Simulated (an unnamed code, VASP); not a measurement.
# Cross-check of MoS2 between VASP and the unnamed code, part 3 of 3

Wanted: the spread between two codes on one cell, functional and k mesh. The cell is taken from a series of runs on this material, whose earlier steps may have relaxed, scaled, displaced or heated it; both programs get it as it stands.

VASP 6.6.1 and the unnamed code.

So far: The starting structure; the unnamed code: zone-centre phonons, PBEsol, pair 1; VASP: zone-centre phonons, PBEsol, pair 1; Differences.

### 5. VASP: zone-centre phonons, PBEsol, pair 2

Level of this step: PBEsol, no spin polarisation; plane waves and PAW (Mo_sv, S) (VASP).

Second derivatives magnify differences that forces hide, and they need a tight electronic threshold.

Input file INCAR:

```
SYSTEM = MoS2
PREC = Accurate
ENCUT = 500
EDIFF = 1E-08
NELM = 120
ISMEAR = 0
SIGMA = 0.01
LREAL = .FALSE.
ALGO = Normal
GGA = PS
NBANDS = 19
LASPH = .TRUE.
LORBIT = 11
LWAVE = .FALSE.
LCHARG = .FALSE.
ISIF = 2
LDIPOL = .TRUE.
IDIPOL = 3
DIPOL = 0.5 0.5 0.333
LVHAR = .TRUE.
IBRION = 8
GGA_COMPAT = .FALSE.
EFERMI = MIDGAP
NELMDL = -8
KPAR = 2
```

Input file POSCAR:

```
MoS2
1.0
    3.1091940635      0.0000000000      0.0000000000
   -1.5545970318      2.6926410443      0.0000000000
    0.0000000000      0.0000000000     30.0000000000
Mo S
1 2
Direct
    0.3333333333      0.6666666667      0.3333333333
    0.6666666666      0.3333333334      0.3856499558
    0.6666666666      0.3333333334      0.2810167107
```

Input file KPOINTS:

```
Automatic mesh
0
Gamma
12 12 1
0 0 0
```

Potentials, in the order of the species: Mo_sv and S (PBE family, release 64).

The run is started by

```console
> mpirun -np 2 vasp_std
```

Numbers of over 12 decimals in the logs are rounded to 6 here.

The log of the run:

```text
[banner, memory and clock lines left out]
running    2 mpi-ranks, on    1 nodes
[...]
[... a notice as in an earlier step ...]

 LDA part: xc-table for (Slater+PW92), standard interpolation
 POSCAR, INCAR and KPOINTS ok, starting setup
[...]
entering main loop
       N       E                     dE             d eps       ncg     rms          rms(c)
DAV:   1     0.156493320569E+03    0.15649E+03   -0.12690E+04   994   0.999E+02
DAV:   2    -0.107608648415E+02   -0.16725E+03   -0.16265E+03  1000   0.219E+02
DAV:   3    -0.246527735830E+02   -0.13892E+02   -0.13816E+02  1002   0.588E+01
DAV:   4    -0.248381285848E+02   -0.18536E+00   -0.18486E+00   954   0.747E+00
[...]
DAV:  28    -0.234148891348E+02   -0.63989E-07    0.33112E-10   553   0.972E-05    0.380E-05
DAV:  29    -0.234148891466E+02   -0.11843E-07    0.66760E-10   508   0.289E-05    0.163E-05
DAV:  30    -0.234148891496E+02   -0.29572E-08    0.66774E-10   450   0.189E-05
   1 F= -.23414889E+02 E0= -.23414889E+02  d E =0.000000E+00
[...]
RMM:  11    -0.905289158199E-01   -0.90421E-07   -0.11060E-08  5320   0.757E-05    0.486E-06
RMM:  12    -0.905289485971E-01   -0.32777E-07    0.54605E-08  5515   0.693E-05    0.201E-06
RMM:  13    -0.905289494622E-01   -0.86516E-09    0.34431E-08  5270   0.659E-05    0.629E-07
 first order change of Fermi-energy   0.10451E-03
 force on displaced ion       2 direction 1 : -10.256   0.000   0.000
 Linear response progress:
  Degree of freedom:   4/  4
       N       E                     dE             d eps       ncg     rms          rms(c)
RMM:   1    -0.217524976322E+00   -0.21752E+00   -0.30178E-01  1873   0.238E+00
RMM:   2    -0.156304820787E+00    0.61220E-01   -0.30172E-02  1227   0.822E-01    0.440E-01
RMM:   3    -0.151458630510E+00    0.48462E-02   -0.20940E-02  1252   0.489E-01    0.343E-01
RMM:   4    -0.149617914388E+00    0.18407E-02   -0.17975E-03  1105   0.189E-01    0.176E-01
[...]
RMM:  25    -0.150359997846E+00   -0.50894E-07   -0.65791E-09  1218   0.631E-05    0.206E-07
RMM:  26    -0.150360008290E+00   -0.10444E-07   -0.12900E-07   966   0.613E-05    0.362E-07
RMM:  27    -0.150360010795E+00   -0.25055E-08    0.62179E-08   971   0.613E-05    0.860E-08
 first order change of Fermi-energy  -0.16719E+00
 force on displaced ion       2 direction 3 :   0.000  -0.000 -10.368
 Linear response finished
```

Hardware: 2 MPI ranks of Intel Xeon Platinum 8488C (Sapphire Rapids), shared host.

From OUTCAR (step 5):

```text
  Total        0.9430032      0.9430032     -0.0237525     -0.0000000      0.0000000      0.0000000
  in kB        6.0155619      6.0155619     -0.1515206     -0.0000000      0.0000000      0.0000000
  external PRESSURE =       3.9598677 kB  Pullay stress =       0.0000000 kB

 POSITION                                       TOTAL-FORCE (eV/Angst)
 -----------------------------------------------------------------------------------
     -0.00000      1.79509     10.00000        -0.000000      0.000000      0.000000
      1.55460      0.89755     11.56950         0.000000     -0.000000     -0.000003
      1.55460      0.89755      8.43050         0.000000     -0.000000      0.000003
 -----------------------------------------------------------------------------------
    total drift:                                0.000001     -0.000000      0.000018

[... 2 further parts left out ...]
```

### 6. The unnamed code: zone-centre phonons, PBEsol, pair 2

The same cell, functional and mesh now go to the unnamed code, which takes its cutoff from its data sets.

The cell is taken from a series of runs on this material, whose earlier steps may have relaxed, scaled, displaced or heated it; both programs get it as it stands.

Input file input.yaml:

```yaml
crystal:
  lattice:
    - [3.1091940635, 0.0, 0.0]
    - [-1.5545970318, 2.6926410443, 0.0]
    - [0.0, 0.0, 30.0]
  atoms:
    - { symbol: Mo, position: [0.3333333333, 0.6666666667, 0.3333333333] }
    - { symbol: S, position: [0.6666666667, 0.3333333333, 0.3856499559] }
    - { symbol: S, position: [0.6666666667, 0.3333333333, 0.2810167108] }
  periodic: [true, true, false]
kpoints:
  mp_grid: { grid: [12, 12, 1] }
hamiltonian:
  xc: pbesol
  pseudopotentials: { kind: paw, paw: { folder: soft_1 }, xc_functional: pbe }
scf:
  occupations: { method: fixed }
output:
  eigenvalues: true
phonons:
  method: dfpt
```

The run is started by

```console
> dft run input.yaml --threads 4 --pin off --max-ram 16384MiB --backend cpu --events-out ev --progress --plain --runs-dir out
```

The log of the run:

```text
[...]
Crystal: 3 atoms, lattice volume = 251.158 Å³
Basis set: ecut = 420 eV, 4853 PW (Γ), exchange–correlation on 48×48×432 points (8 copies of the dense FFT grid, shifted against one another)
Bands: 17, of which v1, the nominal top of the filled ones, is band 13 counted from 1 (12 counted from 0)
Symmetry: 12 space group operations
k-points: 43 of 144 (irreducible under 2 space group operations, time reversal used)
[...]
k-point 2: bands = [... 9 lower, -8.0349, -7.9103, -7.0207, -6.3510, -3.5890, -3.1859, -3.1306, -2.3313]
  k-point 42: bands = [... 9 lower, -9.3298, -8.9539, -7.6215, -6.4332, -3.6346, -2.8115, -2.8053, -1.0549]
[...]
ASR residual: 1.709e-4 → 0.000e0 eV/Å²; symmetrization residual: 1.113e-5 eV/Å²
  ASR residual per site (eV/Å²): 1.34e-4 1.71e-4 1.71e-4
  Γ frequencies (cm⁻¹): 0.00 0.00 0.00 288.04 288.04 390.66 390.66 408.14 476.34
[...]
[key lines of the parts left out:]
SCF converged after 11 iterations
Free energy (F): -6670.164811 eV
Fermi energy:    -5.920099 eV
```

It took 21 s on 4 threads of Intel Xeon Platinum 8488C (Sapphire Rapids), shared host; peak memory 1.1 GiB.

### 7. Comparison

Compared:

| quantity | unnamed code | VASP | difference |
| --- | --- | --- | --- |
| frequency 1 of the sorted lists (cm⁻¹) | 0.0 | -224.1 | +224.1 |

That frequency is where the two lists differ most. Here are all the zone-centre modes by rising frequency (cm⁻¹; imaginary ones negative). Three are rigid translations and should lie at zero:

```csv
program,modes
unnamed code,"0.0, 0.0, 0.0, 288.0, 288.0, 390.7, 390.7, 408.1, 476.3"
VASP,"-224.1, -0.2, -0.2, 287.6, 287.6, 390.3, 390.3, 407.7, 499.4"
```

Not compared: the zone-centre modes one by one (VASP has an acoustic mode far from zero). Where the cell holds vacuum, a pressure given here is an average over it and none of the material.

### 8. The unnamed code: zone-centre phonons, PBEsol, pair 3

Second derivatives magnify differences that forces hide, and they need a tight electronic threshold.

The cell is taken from a series of runs on this material, whose earlier steps may have relaxed, scaled, displaced or heated it; both programs get it as it stands.

input.yaml, the sections that differ from step 6:

```yaml
crystal:
  lattice:
    - [3.0777880629, 0.0, 0.0]
    - [-1.5388940315, 2.7198394387, 0.0]
    - [0.0, 0.0, 30.0]
  atoms:
    - { symbol: Mo, position: [0.3341314471, 0.6682628943, 0.3333333333] }
    - { symbol: S, position: [0.6662676098, 0.3325352195, 0.3856471154] }
    - { symbol: S, position: [0.6662676098, 0.3325352195, 0.2810195512] }
  periodic: [true, true, false]
# kpoints, hamiltonian, scf, output, phonons: as in step 6
```

The log of the run:

```text
[...]
Crystal: 3 atoms, lattice volume = 251.133 Å³
Basis set: ecut = 420 eV, 4869 PW (Γ), exchange–correlation on 48×48×432 points (8 copies of the dense FFT grid, shifted against one another)
Bands: 17, of which v1, the nominal top of the filled ones, is band 13 counted from 1 (12 counted from 0)
Symmetry: 4 space group operations
k-points: 43 of 144 (irreducible under 2 space group operations, time reversal used)
[...]
k-point 2: bands = [... 9 lower, -7.9223, -7.8027, -7.0571, -6.3810, -3.6582, -3.1885, -3.0204, -2.2873]
  k-point 42: bands = [... 9 lower, -9.3598, -8.8970, -7.5960, -6.4915, -3.6241, -2.8343, -2.6813, -1.0688]
[...]
ASR residual: 1.653e-4 → 0.000e0 eV/Å²; symmetrization residual: 6.200e-6 eV/Å²
  ASR residual per site (eV/Å²): 1.65e-4 8.75e-5 8.75e-5
  Γ frequencies (cm⁻¹): 0.00 0.00 0.00 286.55 289.38 387.57 392.99 408.75 476.30
[...]
[key lines of the parts left out:]
SCF converged after 11 iterations
Free energy (F): -6670.158383 eV
Fermi energy:    -5.917663 eV
```

It took 27 s on 4 threads of Intel Xeon Platinum 8488C (Sapphire Rapids), shared host; peak memory 1.1 GiB.

### 9. VASP: zone-centre phonons, PBEsol, pair 3

The same cell, functional and mesh now go to VASP, with its own data sets.

INCAR is that of step 5.

Input file POSCAR:

```
MoS2
1.0
    3.0777880629      0.0000000000      0.0000000000
   -1.5388940315      2.7198394387      0.0000000000
    0.0000000000      0.0000000000     30.0000000000
Mo S
1 2
Direct
    0.3341314471      0.6682628943      0.3333333333
    0.6662676097      0.3325352195      0.3856471154
    0.6662676097      0.3325352195      0.2810195512
```

KPOINTS is that of step 5.

The run is started by

```console
> mpirun -np 2 vasp_std
```

The log of the run:

```text
[... set-up lines as in an earlier step ...]
 entering main loop
       N       E                     dE             d eps       ncg     rms          rms(c)
DAV:   1     0.150578844124E+03    0.15058E+03   -0.12826E+04  2322   0.100E+03
DAV:   2    -0.121566815202E+02   -0.16274E+03   -0.15777E+03  2332   0.218E+02
DAV:   3    -0.246866159360E+02   -0.12530E+02   -0.12480E+02  2265   0.565E+01
DAV:   4    -0.248313511399E+02   -0.14474E+00   -0.14445E+00  2157   0.689E+00
[...]
DAV:  28    -0.234084410915E+02   -0.57840E-07    0.43768E-10  1255   0.697E-05    0.350E-05
DAV:  29    -0.234084411084E+02   -0.16825E-07    0.59880E-10  1153   0.320E-05    0.117E-05
DAV:  30    -0.234084411102E+02   -0.18526E-08    0.66020E-10  1063   0.157E-05
   1 F= -.23408441E+02 E0= -.23408441E+02  d E =0.000000E+00
 Linear response reoptimize wavefunctions to high precision
DAV:   1    -0.234084411111E+02   -0.93041E-09    0.67345E-10  1143   0.967E-06
DAV:   2    -0.234084411111E+02   -0.12733E-10    0.68082E-10  1162   0.344E-06
 Linear response DOF=           6
 Linear response progress:
[...]
RMM:  11    -0.909685784217E-01    0.50900E-06   -0.38845E-08  2899   0.143E-04    0.128E-05
RMM:  12    -0.909686973555E-01   -0.11893E-06    0.17489E-07  3125   0.990E-05    0.504E-06
RMM:  13    -0.909686923122E-01    0.50434E-08    0.61168E-08  3132   0.869E-05    0.163E-06
 first order change of Fermi-energy   0.32991E+00
 force on displaced ion       2 direction 2 :   0.000 -10.149   0.298
 Linear response progress:
  Degree of freedom:   6/  6
       N       E                     dE             d eps       ncg     rms          rms(c)
RMM:   1    -0.217378248353E+00   -0.21738E+00   -0.30015E-01  4249   0.238E+00
RMM:   2    -0.156211254063E+00    0.61167E-01   -0.29250E-02  2799   0.823E-01    0.440E-01
RMM:   3    -0.151485765069E+00    0.47255E-02   -0.21144E-02  2843   0.491E-01    0.343E-01
RMM:   4    -0.149626137904E+00    0.18596E-02   -0.17489E-03  2499   0.189E-01    0.176E-01
[...]
RMM:  28    -0.150373903010E+00   -0.25217E-08   -0.14725E-07  2406   0.938E-05    0.177E-07
RMM:  29    -0.150373904877E+00   -0.18664E-08   -0.10579E-07  2377   0.938E-05    0.139E-07
RMM:  30    -0.150373904898E+00   -0.21277E-10   -0.56228E-08  2210   0.937E-05    0.124E-07
 first order change of Fermi-energy  -0.15355E+00
 force on displaced ion       2 direction 3 :  -0.000   0.299 -10.361
 Linear response finished
```

Parts of OUTCAR (step 9):

```text
  Total        1.5985673      0.3345686     -0.0239770     -0.0000000      0.0000000      0.0000000
  in kB       10.1985464      2.1344824     -0.1529683     -0.0000000      0.0000000      0.0000000
  external PRESSURE =       4.0600202 kB  Pullay stress =       0.0000000 kB

 POSITION                                       TOTAL-FORCE (eV/Angst)
 -----------------------------------------------------------------------------------
     -0.00000      1.81757     10.00000         0.000000     -0.000613      0.000000
      1.53889      0.90444     11.56941        -0.000000      0.000306     -0.000098
      1.53889      0.90444      8.43059        -0.000000      0.000306      0.000098
 -----------------------------------------------------------------------------------
    total drift:                                0.000000     -0.000173      0.000011

[... 1 part as in an earlier step ...]

[... 1 further part left out ...]
```

### 10. Comparison

The two programs side by side:

```
                              quantity  unnamed   VASP  difference
frequency 1 of the sorted lists (cm⁻¹)     0.0  -224.2      +224.2
```

That frequency is where the two lists differ most. Here are all the zone-centre modes by rising frequency (cm⁻¹; imaginary ones negative). Three are rigid translations and should lie at zero:

```
program                                                         modes
 unnamed      0.0, 0.0, 0.0, 286.6, 289.4, 387.6, 393.0, 408.8, 476.3
   VASP  -224.2, -0.1, -0.1, 286.2, 288.9, 387.3, 392.7, 408.3, 499.3
```

Not compared: the zone-centre modes one by one (VASP has an acoustic mode far from zero). Where the cell holds vacuum, a pressure given here is an average over it and none of the material.

### 11. Outcome

| Item | Value |
| --- | --- |
| difference in frequency 1 of the sorted lists (zone-centre phonons, PBEsol, pair 1) | 226 cm⁻¹ |
| difference in frequency 1 of the sorted lists (zone-centre phonons, PBEsol, pair 2) | 224 cm⁻¹ |
| difference in frequency 1 of the sorted lists (zone-centre phonons, PBEsol, pair 3) | 224 cm⁻¹ |

In words: The difference in frequency 1 of the sorted lists is 226 cm⁻¹ (zone-centre phonons, PBEsol, pair 1). What causes the difference of the zone-centre phonons, PBEsol, pair 1 pair stays open here. What causes the difference of the zone-centre phonons, PBEsol, pair 2 pair stays open here. What causes the difference of the zone-centre phonons, PBEsol, pair 3 pair stays open here. How closely two codes agree says nothing of how well the functional describes the real material.

### Rerun: the dipole correction in a response run

Step 3, named below, is in an earlier part.

The input of VASP's phonon run in step 3 combines linear response (IBRION = 8) with the dipole correction (LDIPOL). VASP doesn't warn of that, but in this version the combination can spoil the modes that move atoms along the normal. The modes show it: a free slab can be moved in any direction at no cost, so three of them must be zero, yet only two lie within 10 cm⁻¹ of zero.

The rerun leaves the dipole correction out. Changes to INCAR:

```diff
-LDIPOL = .TRUE.
-IDIPOL = 3
-DIPOL = 0.5 0.5 0.333
-LVHAR = .TRUE.
-KPAR = 2
+KPAR = 8
```

KPAR shares the k points among the ranks. The runs side by side:

| run | LDIPOL |
| --- | --- |
| first run | on |
| rerun | off |
| finite displacements | on |

The modes in cm⁻¹, with imaginary ones negative and each column sorted, so that a row need not be the same vibration throughout:

| no. | first run | rerun | finite displacements |
| --- | --- | --- | --- |
| 1 | -225.6 | -0.1 | -0.1 |
| 2 | -0.1 | -0.1 | 0.0 |
| 3 | -0.1 | 0.0 | 0.0 |
| 4 | 286.7 | 286.7 | 286.8 |
| 5 | 290.5 | 290.3 | 290.3 |
| 6 | 388.5 | 388.5 | 388.4 |
| 7 | 393.6 | 393.6 | 393.6 |
| 8 | 410.4 | 410.2 | 410.3 |
| 9 | 501.4 | 478.2 | 478.0 |

Finite displacements (IBRION = 6) are an independent check, and do work with the dipole correction. Row by row, the rerun and that check differ by at most 0.2 cm⁻¹. The first run was on 2 MPI ranks of Intel Xeon Platinum 8488C (Sapphire Rapids), shared host. The new runs used another build of VASP 6.6.1, on 8 MPI ranks of AMD EPYC (Zen 4) in a virtual machine, shared host.

Other runs of this study shared this setting, and were rerun too (modes are numbered from the lowest):

| run | quantity | first | rerun |
| --- | --- | --- | --- |
| PBEsol phonon run, first cell vector 3.109 Å (step 5) | mode 1 (cm⁻¹) | -224.1 | -0.2 |
|  | mode 9 (cm⁻¹) | 499.4 | 476.4 |
| PBEsol phonon run, first cell vector 3.078 Å (step 9) | mode 1 (cm⁻¹) | -224.2 | -0.1 |
|  | mode 9 (cm⁻¹) | 499.3 | 476.3 |

Row by row, the first run and the rerun differ most at no. 1 (-225.6 against -0.1 cm⁻¹) and no. 9 (501.4 against 478.2 cm⁻¹). These values supersede the first ones. Other numbers and conclusions above still rest on the first settings, and may be off too.

[Lines on the potential files, build, host, timing and source positions are cut from VASP's logs without a mark.]

[Logs are printed without paths, hosts, clocks, repeated set-up lines and the standing remarks that a program may print on its own settings, such as how far it seeks lower states.]

[Hosts, paths, dates, database ids (printed as entryN), source tags and the programs' standing remarks are cut or masked in the printed files.]

[VASP runs that did not converge can be left out without a line of their own.]
